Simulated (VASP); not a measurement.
The system is Al2GaP3.

```
Al Ga P
1.0
     3.58348    0.00000    0.00000
     0.00000    3.58348    0.00000
     0.00000    0.00000    7.60768
Al Ga P
2 1 3
Direct
  0.50000 0.50000 0.72860
  0.00000 0.00000 0.27024
  0.00000 0.00000 0.62515
  0.50000 0.00000 0.99856
  0.00000 0.50000 0.99856
  0.50000 0.50000 0.37889
```

The cell was built by a generator and needn't be a form met in nature.

```yaml
Program: VASP 6.6.1
Task: relaxation of cell and atoms
Functional: PBE
Potentials_or_basis: VASP PAW PBE potentials, release 64 (Al, Ga_d, P)
Cutoff: 520 eV
k_mesh: 4 × 4 × 2
Occupations: gaussian, width 0.15 eV
Spin: no spin polarisation
```

At the start: pressure 0.2 GPa; volume 16.28 Å³/atom.

Question: How do energy, volume and symmetry change on relaxing?

Answer: Over 12 steps the energy falls by 30.3 meV/atom and the volume is 16.25 Å³/atom (-0.2 %); space group P4mm (No. 99, to 0.05 Å).

The path:
| step | energy change (eV) | largest force (eV/Å) | pressure (GPa) | volume (Å³) |
| --- | --- | --- | --- | --- |
| 1 | 0.0000 | 0.7884 | 0.16 | 97.69 |
| 2 | -0.0380 | 0.5884 | -0.15 | 97.93 |
| 3 | -0.0948 | 0.7421 | -1.09 | 98.63 |
| 4 | -0.1172 | 0.7341 | -0.69 | 98.07 |
| 5 | -0.1417 | 0.7163 | -0.26 | 97.25 |
| 6 | -0.1524 | 0.6809 | 1.33 | 95.61 |
| 7 | -0.1550 | 0.6814 | 1.24 | 96.11 |
| 8 | -0.1775 | 0.2293 | 0.02 | 97.08 |
| 9 | -0.1784 | 0.1513 | 0.12 | 97.25 |
| 10 | -0.1775 | 0.0309 | -0.27 | 97.60 |
| 11 | -0.1785 | 0.1095 | 0.09 | 97.34 |
| 12 | -0.1816 | 0.0709 | -0.06 | 97.53 |

Final structure:
```cif
data_structure
_symmetry_space_group_name_H-M 'P 1'
_symmetry_Int_Tables_number 1
_cell_length_a 3.5597
_cell_length_b 3.5597
_cell_length_c 7.6967
_cell_angle_alpha 90.000
_cell_angle_beta 90.000
_cell_angle_gamma 90.000
_cell_volume 97.53
loop_
_atom_site_label
_atom_site_type_symbol
_atom_site_fract_x
_atom_site_fract_y
_atom_site_fract_z
_atom_site_occupancy
Al1 Al 0.50000 0.50000 0.74275 1
Al2 Al 0.00000 0.00000 0.25827 1
Ga1 Ga 0.00000 0.00000 0.59093 1
P1 P 0.50000 0.00000 0.00160 1
P2 P 0.00000 0.50000 0.00160 1
P3 P 0.50000 0.50000 0.40485 1
```

Caveat: the k mesh is coarse (spacing up to 0.44 Å⁻¹), so the values aren't converged; the bands computed are all filled at some k points, so no gap is given.

Run time: the PBE cell relaxation behind this (6 atoms in its input) took 83 s (wall time) on one MPI rank of Intel Xeon Platinum 8259CL (Skylake/Cascade Lake). The command was `mpirun -np 1 vasp_std > vasp.out`. The host was shared, so the time is rough.

Checking the settings:

The output of the VASP run above holds a warning:

```
Your highest band is occupied at some k-points! Unless you are
performing a calculation for an insulator or semiconductor, without
unoccupied bands, you have included TOO FEW BANDS!! Please increase
the parameter NBANDS in file INCAR to ensure that the highest band
is unoccupied at all k-points. It is always recommended to include
a few unoccupied bands to accelerate the convergence of
molecular-dynamics runs (even for insulators or semiconductors),
since the presence of unoccupied bands improves wavefunction
prediction and helps to suppress 'band-crossings'.
```

With 21 bands the highest one wasn't always empty. A run without an empty band can't tell whether further states should be occupied, and if they should, its results are off.

The run was repeated with this line in the INCAR, all else as before:

```
NBANDS = 30
```

The warning no longer appears.

|  | first run | second run |
| --- | --- | --- |
| relaxed volume per atom (Å³) | 16.25 | 16.25 |
| relaxed length of the first cell vector (Å) | 3.560 | 3.567 |
| relaxed length of the third cell vector (Å) | 7.697 | 7.660 |

Here the values hardly move, which could only be known by checking.

Both runs used VASP 6.6.1, the later one in a build with local bug fixes. The second took 67 s on one core of an Intel Xeon Platinum 8375C, on a shared host.
